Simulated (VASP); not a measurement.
# BP (I-4m2) in VASP: a series of runs, part 2 of 2

VASP 6.6.1. Earlier steps stand in the parts before.

### Step 3. Dielectric tensor, r2SCAN (epitaxial xy strain +1.0%)

File INCAR:

```
SYSTEM = BP
PREC = Accurate
ENCUT = 520
EDIFF = 1E-8
ISMEAR = 0
SIGMA = 0.01
LREAL = .FALSE.
LASPH = .TRUE.
NELM = 100
ALGO = Normal
ISIF = 2
LWAVE = .FALSE.
LCHARG = .FALSE.
METAGGA = R2SCAN
LMIXTAU = .TRUE.
LCALCEPS = .TRUE.
```

File KPOINTS:

```
regular mesh
0
G
  8 8 8
  0 0 0
```

File POSCAR:

```
BP
1.0
    0.0000000000      2.2909988256      2.2590883222
    2.2909988256      0.0000000000      2.2590883222
    2.2909988256      2.2909988256      0.0000000000
B P
1 1
Direct
    0.0000000000      0.0000000000      0.0000000000
    0.2500000000      0.2500000000      0.2500000000
```

Potentials or basis: VASP PAW PBE potentials, release 64 (B, P).

On the command line:

```bash
> cat potpaw_PBE.64/B/POTCAR potpaw_PBE.64/P/POTCAR > POTCAR
> mpirun -np 1 vasp_std > vasp.out
```

OUTCAR:

```text
SYSTEM = BP
   PREC = Accurate
   ENCUT = 520
   EDIFF = 1E-8
   ISMEAR = 0
   LREAL = .FALSE.
   LASPH = .TRUE.
   NELM = 100
   ISIF = 2
   METAGGA = R2SCAN

 ion  position               nearest neighbor table
   1  0.000  0.000  0.000-   2 1.97   2 1.97   2 1.97   2 1.97
   2  0.250  0.250  0.250-   1 1.97   1 1.97   1 1.97   1 1.97

  LATTYP: Found a body centered tetragonal cell.
 ALAT       =     3.2399616105
 C/A-ratio  =     1.3945154874

  Lattice vectors:

 A1 = (   0.0000000000,  -2.2909988256,  -2.2590883222)
 A2 = (   0.0000000000,   2.2909988256,  -2.2590883222)
 A3 = (   2.2909988256,   0.0000000000,   2.2590883222)

Analysis of symmetry for initial positions (statically):
=====================================================================
 Subroutine PRICEL returns:
 Original cell was already a primitive cell.

 Routine SETGRP: Setting up the symmetry group for a
 body centered tetragonal supercell.

 Subroutine GETGRP returns: Found  8 space group operations
 (whereof  8 operations were pure point group operations)
 out of a pool of 16 trial point group operations.

The static configuration has the point symmetry D_2d.

Analysis of symmetry for dynamics (positions and initial velocities):
=====================================================================
 Subroutine PRICEL returns:
 Original cell was already a primitive cell.

 Routine SETGRP: Setting up the symmetry group for a
 body centered tetragonal supercell.

 Subroutine GETGRP returns: Found  8 space group operations
 (whereof  8 operations were pure point group operations)
 out of a pool of 16 trial point group operations.

The dynamic configuration has the point symmetry D_2d.

[... 410 lines left out ...]
      2       0.3666      2.00000
      3       4.7312      2.00000
      4       4.8744      2.00000
      5   10000.0000      0.00000
      6   10000.0000      0.00000
      7   10000.0000      0.00000
      8   10000.0000      0.00000

 [... further k-points ...]

------------------------ aborting loop because EDIFF is reached ----------------------------------------

            Ionic dipole moment: p[ion]=(     5.72750     5.72750     5.64772 ) |e| Angst

 Total electronic dipole moment: p[elc]=(     0.00128     0.00128     0.01110 ) |e| Angst

 MACROSCOPIC STATIC DIELECTRIC TENSOR (including local field effects)
 ------------------------------------------------------
           8.712757     0.000000     0.000000
           0.000000     8.712757     0.000000
           0.000000     0.000000     8.510797
 ------------------------------------------------------

 PIEZOELECTRIC TENSOR (including local field effects) (e Angst)
          XX          YY          ZZ          XY          YZ          ZX
  --------------------------------------------------------------------------------
  x     0.00000     0.00000     0.00000     0.00000     0.05605    -0.00000
  y     0.00000     0.00000     0.00000     0.00000     0.00000     0.05605
  z     0.00000     0.00000     0.00000     0.07087     0.00000     0.00000

 PIEZOELECTRIC TENSOR (including local field effects) (C/m^2)
          XX          YY          ZZ          XY          YZ          ZX
  --------------------------------------------------------------------------------
  x     0.00000     0.00000     0.00000     0.00000     0.03787    -0.00000
  y     0.00000     0.00000     0.00000     0.00000     0.00000     0.03787
  z     0.00000     0.00000     0.00000     0.04788     0.00000     0.00000

 BORN EFFECTIVE CHARGES (including local field effects) (in |e|, cummulative output)
 ---------------------------------------------------------------------------------
 ion    1
    1    -0.38279     0.00000     0.00000
    2     0.00000    -0.38279     0.00000
    3     0.00000     0.00000    -0.40225
 ion    2
    1     0.38279    -0.00000     0.00000
    2     0.00000     0.38279     0.00000
    3     0.00000     0.00000     0.40225

  FORCE on cell =-STRESS in cart. coord.  units (eV):
  Direction    XX          YY          ZZ          XY          YZ          ZX
  --------------------------------------------------------------------------------------
  -------------------------------------------------------------------------------------
  Total       -0.6504020     -0.6504020     -0.0702838      0.0000000     -0.0000000      0.0000000
  in kB      -43.9419677    -43.9419677     -4.7484631      0.0000000     -0.0000000      0.0000000
  external PRESSURE =     -30.8774662 kB  Pullay stress =       0.0000000 kB

 VOLUME and BASIS-vectors are now :
 -----------------------------------------------------------------------------
  energy-cutoff  :      520.00
  volume of cell :       23.71
      direct lattice vectors                 reciprocal lattice vectors
     0.000000000  2.290998826  2.259088322    -0.218245420  0.218245420  0.221328221
     2.290998826  0.000000000  2.259088322     0.218245420 -0.218245420  0.221328221
     2.290998826  2.290998826  0.000000000     0.218245420  0.218245420 -0.221328221

 POSITION                                       TOTAL-FORCE (eV/Angst)
 -----------------------------------------------------------------------------------
      0.00000      0.00000      0.00000        -0.000000     -0.000000     -0.000000
      1.14550      1.14550      1.12954         0.000000      0.000000      0.000000
 -----------------------------------------------------------------------------------
    total drift:                                0.000000      0.000000      0.000000

  FREE ENERGIE OF THE ION-ELECTRON SYSTEM (eV)
  ---------------------------------------------------
  free  energy   TOTEN  =       -17.3028928714 eV

  energy  without entropy=      -17.3028928714  energy(sigma->0) =      -17.30289287
```

stdout:

```text
POSCAR found type information on POSCAR B P
 POSCAR found :  2 types and       2 ions
 scaLAPACK will be used
 -----------------------------------------------------------------------------
|                                                                             |
[... 110 lines left out ...]
 p_tot=(  0.573E+01  0.574E+01  0.565E+01 )
dp_tot=(  0.673E-05  0.101E-01  0.657E-05 )  diag[e(oo)]=(    ---    8.73888    ---   )
 p_tot=(  0.573E+01  0.574E+01  0.565E+01 )
dp_tot=(  0.679E-05  0.102E-01  0.663E-05 )  diag[e(oo)]=(    ---    8.74673    ---   )
 p_tot=(  0.573E+01  0.574E+01  0.565E+01 )
dp_tot=(  0.683E-05  0.101E-01  0.667E-05 )  diag[e(oo)]=(    ---    8.73729    ---   )
 p_tot=(  0.573E+01  0.574E+01  0.565E+01 )
dp_tot=(  0.686E-05  0.101E-01  0.669E-05 )  diag[ [...]
```

Wall time 19 min (1 thread of AMD EPYC 9R45 (Zen 5), shared host); peak memory 0.29 GiB.

Results:

```
Band gap on the k mesh                  : 1.27 eV (least direct gap 3.47 eV)
Electronic dielectric tensor (diagonal) : 8.71, 8.71, 8.51
Born charges (mean of the diagonal)     : B -0.39; P +0.39 e
```

Electronic dielectric tensor:
```
8.71 0.00 0.00
0.00 8.71 0.00
0.00 0.00 8.51
```

Born effective charge tensors (e):
atom 1, B
```
-0.38  0.00  0.00
 0.00 -0.38  0.00
 0.00  0.00 -0.40
```
atom 2, P
```
0.38 0.00 0.00
0.00 0.38 0.00
0.00 0.00 0.40
```

Dipole moments of the cell (e·Å, modulo the quantum; the electronic one includes what the last applied field induces): ionic 5.728, 5.728, 5.648; electronic 0.001, 0.001, 0.011

Caveat: the cell differs from its parent crystal (epitaxial xy strain +1.0%); the PAW data sets were made with another functional, which shifts forces and pressure a little.

Checking the settings:

There is a warning in the output of one of the VASP runs behind these results (BP, r2SCAN, 8×8×8 mesh):

```
One or more components of EFIELD_PEAD are too large for comfort. In
all probability, you are too near to the onset of Zener tunneling.
Possible SOLUTIONS:
) Choose a smaller electric field.
) Use a less dense grid of k-points.
```

The finite field is too strong for this gap and k mesh. Near the onset of Zener tunnelling the polarised state is no longer stable, and the response needn't be linear. A weaker field also needs a tight EDIFF, as the signal shrinks with it.

The run was repeated with this line in the INCAR, all else as before:

```
EFIELD_PEAD = 0.002 0.002 0.002
```

The warning no longer appears.

|  | first run | second run |
| --- | --- | --- |
| electronic dielectric constant, mean of the diagonal | 8.65 | 8.61 |

Here the values hardly move, which could only be known by checking.

Both runs used VASP 6.6.1, the later one in a build with local bug fixes. The second took 9.0 min on one core of an Intel Xeon Platinum 8259CL, on a shared host.
